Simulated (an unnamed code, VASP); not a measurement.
Pt: VASP beside the unnamed code

```
Pt
1.0
     2.74984    0.00000    0.00000
    -1.37492    2.38143    0.00000
     0.00000    0.00000    9.88865
Pt
4
Direct
  0.33333 0.66667 0.11887
  0.66667 0.33333 0.61887
  0.33333 0.66667 0.38113
  0.66667 0.33333 0.88113
```

Alike in both runs: task relaxation of cell and atoms; functional PBE; k mesh 9 × 9 × 2; occupations gaussian, width 0.1 eV; no spin polarisation.

|  | VASP | unnamed code |
| --- | --- | --- |
| version | VASP 6.6.1 | unnamed code |
| potentials or method | VASP PAW PBE potentials, release 64 (Pt) | scalar-relativistic, plane waves, PAW |
| plane-wave cutoff (eV) | 600 | 420 |
| valence electrons in the cell | 40 | 72 |

```tsv
	VASP	unnamed code	unnamed code less VASP
gap on the k mesh at the Fermi level, each at its own relaxed structure (eV)	none	none	-
relaxed volume (Å³/atom)	16.21	16.21	+0.006
relaxed cell length with the largest relative difference (Å)	10.017	10.020	+0.0023
energy change over the relaxation (meV/atom)	-3	-3	-0.2
```

A gap of «none» marks a metal or a gap that the smearing closes. The two sets of potentials don't hold the same shells in valence.

Caveats: the bands computed are all filled at some k points, so no gap is given. Spin-orbit coupling is left out, which matters for the levels of Pt.

Refining the calculation:

There is a warning in the output of the VASP run above:

```
Your highest band is occupied at some k-points! Unless you are
performing a calculation for an insulator or semiconductor, without
unoccupied bands, you have included TOO FEW BANDS!! Please increase
the parameter NBANDS in file INCAR to ensure that the highest band
is unoccupied at all k-points. It is always recommended to include
a few unoccupied bands to accelerate the convergence of
molecular-dynamics runs (even for insulators or semiconductors),
since the presence of unoccupied bands improves wavefunction
prediction and helps to suppress 'band-crossings'.
```

With 24 bands the highest one wasn't always empty. A run without an empty band can't tell whether further states should be occupied, and if they should, its results are off.

So the calculation was run again with this line in the INCAR, and nothing else changed:

```
NBANDS = 34
```

The warning no longer appears.

|  | first run | second run |
| --- | --- | --- |
| relaxed volume per atom (Å³) | 16.21 | 16.21 |
| relaxed length of the third cell vector (Å) | 10.017 | 10.017 |

Here the values hardly move, which could only be known by checking.

Both runs used VASP 6.6.1, the later one in a build with local bug fixes.
